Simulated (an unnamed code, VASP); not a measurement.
**GeS2: VASP beside the unnamed code**

Wanted: the spread between two codes on one cell, functional and k mesh. The cell is taken from a series of runs on this material, whose earlier steps may have relaxed, scaled, displaced or heated it; both programs get it as it stands.

Method: plane waves, with VASP 6.6.1 beside it; PBE, in the unnamed code.

### Step 1. Starting point

The cell holds 3 atoms: 1 Ge and 2 S. Its edges and angles: a = 3.519 Å, b = 3.418 Å, c = 30.000 Å, α = 90.0°, β = 90.0°, γ = 121.0°. Vacuum lies along c.

### Step 2. The unnamed code: zone-centre phonons, PBE, pair 1

The unnamed code runs on its PAW soft_1 files.

Second derivatives magnify differences that forces hide, and they need a tight electronic threshold.

File input.yaml:

```yaml
crystal:
  lattice:
    - [3.5194241547, 0.0, 0.0]
    - [-1.7597120773, 2.930683389, 0.0]
    - [0.0, 0.0, 30.0]
  atoms:
    - { symbol: Ge, position: [0.3343976697, 0.6687953393, 0.3333333333] }
    - { symbol: S, position: [0.6661344985, 0.332268997, 0.3844821321] }
    - { symbol: S, position: [0.6661344985, 0.332268997, 0.2821845346] }
  periodic: [true, true, false]
kpoints:
  mp_grid: { grid: [15, 15, 1] }
hamiltonian:
  xc: pbe
  pseudopotentials: { kind: paw, paw: { folder: soft_1 } }
scf:
  occupations: { method: methfessel_paxton, width: 0.2 }
output:
  eigenvalues: true
phonons:
  method: dfpt
```

The run is started by

```
$ dft run input.yaml --threads 4 --pin off --max-ram 16384MiB --backend cpu --events-out ev --progress --plain --runs-dir out
```

Numbers of over 12 decimals in the logs are rounded to 6 here.

The program printed:

```text
zone centre: on kpoints.mp_grid the ground state, and the responses unless they are solved on pairs of k-points, stand on 64 of the mesh's 225 k-points, reduced under 2 symmetry operations, with k and −k counted as one. Each operation leaves every solved displacement unchanged or reverses it
Engine: dft, aarch64-unknown-linux-gnu
Pseudopotentials: kind: paw
Pseudopotential: Ge, paw, valence charge 14, recommended cutoff 420 eV (normal), soft_1/Ge.paw
Pseudopotential: S, paw, valence charge 6, recommended cutoff 420 eV (normal), soft_1/S.paw
Functional definition: PBE
  parameter kappa = 0.804
  parameter beta = 0.066725
  exchange = pbe_x(kappa = kappa, mu = beta*pi^2/3)
  correlation = pbe_c(beta = beta)
Crystal: 3 atoms, lattice volume = 309.430 Å³
Basis set: ecut = 420 eV, 6045 PW (Γ), exchange–correlation on 48×48×432 points (8 copies of the dense FFT grid, shifted against one another)
Bands: 17, of which v1, the nominal top of the filled ones, is band 13 counted from 1 (12 counted from 0)
Symmetry: 4 space group operations
k-points: 64 of 225 (irreducible under 2 space group operations, time reversal used)
Non-local potential: Ge, projectors of the file, l = 0: 2, l = 1: 2, l = 2: 3, l = 3: 1
Non-local potential: S, projectors of the file, l = 0: 2, l = 1: 2, l = 2: 1
PAW form: soft (Blöchl's): semilocal exchange-correlation on the pseudo side does not see the compensation charge
PAW one-centre angular grid: Ge, 590 points (default); XC on 64 Gauss nodes
PAW one-centre angular grid: S, 110 points (default); XC on 64 Gauss nodes
Initial density: superposition of atomic densities (neutral atoms: chi_scale 0, normalization atom)
Initial wavefunctions: pseudopotential atomic-orbital guess
Functional: x = pbe(κ = 0.804, μ = 0.219515), c = pbe(β = 0.066725)
SCF iter   1: F=—  HF=-6098.996253 eV  |F-HF|=—  |Δ(HF+E_count)|=         —  Δρ=2.03e-2  dr2=1.62e0  ethr=3.10e-3  ⟨swp⟩=12.7  Hψ=9560  notcnv=0
preconditioner: auto → LDOS  [metal: Δε(μ)=0.153 eV  Ē_g=9.564 eV  σ=0.200 eV  W_gap=0.49  n_scr=16 (ndim 8)  ℏωp=8.4 eV  f_vac=0.763  D(μ)=0.29/eV (n_scr^D=2)  β→1.0]
SCF iter   2: F=—  HF=-6099.304013 eV  |F-HF|=—  |Δ(HF+E_count)|=   3.08e-1  S|Δr|=    0.00e0  Δρ=1.84e-2  dr2=2.85e0  ethr=3.10e-3  ⟨swp⟩=4.8  Hψ=3555  notcnv=0
SCF iter   3: F=—  HF=-6098.583509 eV  |F-HF|=—  |Δ(HF+E_count)|=   7.21e-1  S|Δr|=    0.00e0  Δρ=2.39e-3  dr2=1.46e-2  ethr=3.10e-3  ⟨swp⟩=5.0  Hψ=3523  notcnv=0
SCF iter   4: F=—  HF=-6098.585540 eV  |F-HF|=—  |Δ(HF+E_count)|=   2.03e-3  S|Δr|=    0.00e0  Δρ=5.65e-4  dr2=2.46e-3  ethr=5.63e-5  ⟨swp⟩=2.7  Hψ=2233  notcnv=0
SCF iter   5: F=—  HF=-6098.584976 eV  |F-HF|=—  |Δ(HF+E_count)|=   5.63e-4  S|Δr|=    0.00e0  Δρ=1.43e-4  dr2=4.13e-5  ethr=9.46e-6  ⟨swp⟩=2.8  Hψ=2105  notcnv=0
SCF iter   6: F=—  HF=-6098.585039 eV  |F-HF|=—  |Δ(HF+E_count)|=   6.28e-5  S|Δr|=    0.00e0  Δρ=4.93e-5  dr2=5.83e-6  ethr=1.59e-7  ⟨swp⟩=3.4  Hψ=2631  notcnv=0
SCF iter   7: F=—  HF=-6098.585049 eV  |F-HF|=—  |Δ(HF+E_count)|=   9.28e-6  S|Δr|=    0.00e0  Δρ=1.28e-5  dr2=8.10e-7  ethr=2.24e-8  ⟨swp⟩=2.7  Hψ=2180  notcnv=0
SCF iter   8: F=—  HF=-6098.585089 eV  |F-HF|=—  |Δ(HF+E_count)|=   4.07e-5  S|Δr|=    0.00e0  Δρ=2.83e-6  dr2=2.87e-8  ethr=3.12e-9  ⟨swp⟩=3.2  Hψ=2353  notcnv=0
SCF iter   9: F=—  HF=-6098.585089 eV  |F-HF|=—  |Δ(HF+E_count)|=   2.46e-7  S|Δr|=    0.00e0  Δρ=6.77e-7  dr2=1.56e-9  ethr=1.10e-10  ⟨swp⟩=3.4  Hψ=2272  notcnv=0
SCF iter  10: F=—  HF=-6098.585089 eV  |F-HF|=—  |Δ(HF+E_count)|=   1.41e-8  S|Δr|=    0.00e0  Δρ=1.74e-7  dr2=8.59e-11  ethr=6.00e-12  ⟨swp⟩=3.5  Hψ=2489  notcnv=0
SCF iter  11: F=-6098.585089 eV  HF=-6098.585089 eV  |F-HF|=2.27e-10  |Δ(HF+E_count)|=   3.14e-9  S|Δr|=    0.00e0  Δρ=3.21e-8  dr2=3.40e-12  ethr=1.00e-12  ⟨swp⟩=15.0  Hψ=9711  notcnv=0
SCF 1 converged in 11 iterations: F = -6098.585089 eV  dr2 = 3.40e-12
  greatest PAW one-centre occupation: 0.999 electrons in one spin orbital (limit 2), on the Ge atom at site 0 (counted from 0), in its partial waves of l = 2
DFPT response loops at Γ: preconditioner auto → none (partly filled bands, converged f_vac=0.767); β = 0.50; Broyden in place of MSR1
SCF converged after 11 iterations
Stability not checked: this state was not tested for a lower state beside it, because cold or Methfessel-Paxton smearing, or corrected tetrahedra, fill the levels in a way that the test cannot read (fill_not_monotonic; see scf.lower_state_search)
Free energy (F): -6098.585089 eV
Harris-Foulkes:  -6098.585089 eV  (|F-HF|=2.27e-10)
Internal energy: -6098.589738 eV  (E = F + TS)
E sigma→0 (E₀):  -6098.586252 eV
Entropy (-TS):   0.004649 eV (1.550 meV/atom)
Fermi energy:    -6.156965 eV
--- Per-component energies (eV) ---
  E_band       = -499.911431
  E_kinetic    = 299.891866
  E_local      = -39021.039106  (includes V_loc(G=0)·N_el)
  E_nonlocal   = 289.022744
  E_hartree    = 19237.018062
  E_xc         = -246.235982
  E_vxc        = -226.360715  (∫ρ·V_xc dr)
  E_paw        = -3233.095922  (= ΣΔE_a)
  E_vpaw       = -315.462468  (= ΣTr[D̂ρ^β])
  E_aug_tail   = 0.000014  (compensation charges beyond the density's cutoff)
  E_ewald      = 16575.848585
  E_smearing   = 0.004649  (= −TS)
  E_closure    = -0.000000  (closes the sum)
  Σ components = -6098.585089   (vs F -6098.585089, Δ=0.00e0)
--- Band table (eV; the first three rows and the last of 64) ---
  k-point 0: bands = [... 9 lower, -7.2549, -7.1059, -6.1385, -5.9780, -5.4640, -2.2355, -1.7243, -1.5639]
  k-point 1: bands = [... 9 lower, -7.6331, -7.3740, -6.2701, -6.1927, -5.1157, -2.0950, -1.9141, -1.3288]
  k-point 2: bands = [... 9 lower, -7.9022, -7.6760, -6.9014, -6.3394, -4.7786, -2.2169, -1.7605, -0.8897]
  k-point 63: bands = [... 9 lower, -10.0429, -9.9364, -7.9574, -6.6424, -5.0404, -2.7097, -0.5683, -0.2437]
--- Phonons (Γ-DFPT): 6 representative perturbations + reference, on 64 of 225 k-points (Σ response iterations 23) ---
  k mesh reduced under 2 symmetry operations, with k and −k counted as one. Each operation leaves every solved displacement unchanged or reverses it
  ASR residual: 2.831e-5 → 0.000e0 eV/Å²; symmetrization residual: 5.241e-6 eV/Å²
  ASR residual per site (eV/Å²): 2.83e-5 2.02e-5 2.02e-5
  Γ frequencies (cm⁻¹): -212.77 -200.93 0.00 0.00 0.00 146.44 173.67 318.78 367.30
  non-analytic LO–TO correction: not included (Born effective charges unavailable; polar crystals: no LO–TO splitting at Γ)
```

Elapsed: 72 s, on 4 threads of Arm Neoverse V1, shared host; peak memory 1.5 GiB.

Reading the cycles: dr2 is the Hartree energy of the density residual (eV), the measure of convergence; HF is the Harris–Foulkes estimate of the energy, which meets the free energy F at convergence.

[end of part 1 of 3]

[Lines on the potential files, build, host, timing and source positions are cut from VASP's logs without a mark.]

[Logs are printed without paths, hosts, clocks, repeated set-up lines and the standing remarks that a program may print on its own settings, such as how far it seeks lower states.]

[Hosts, paths, dates, database ids (printed as entryN), source tags and the programs' standing remarks are cut or masked in the printed files.]

[VASP runs that did not converge can be left out without a line of their own.]
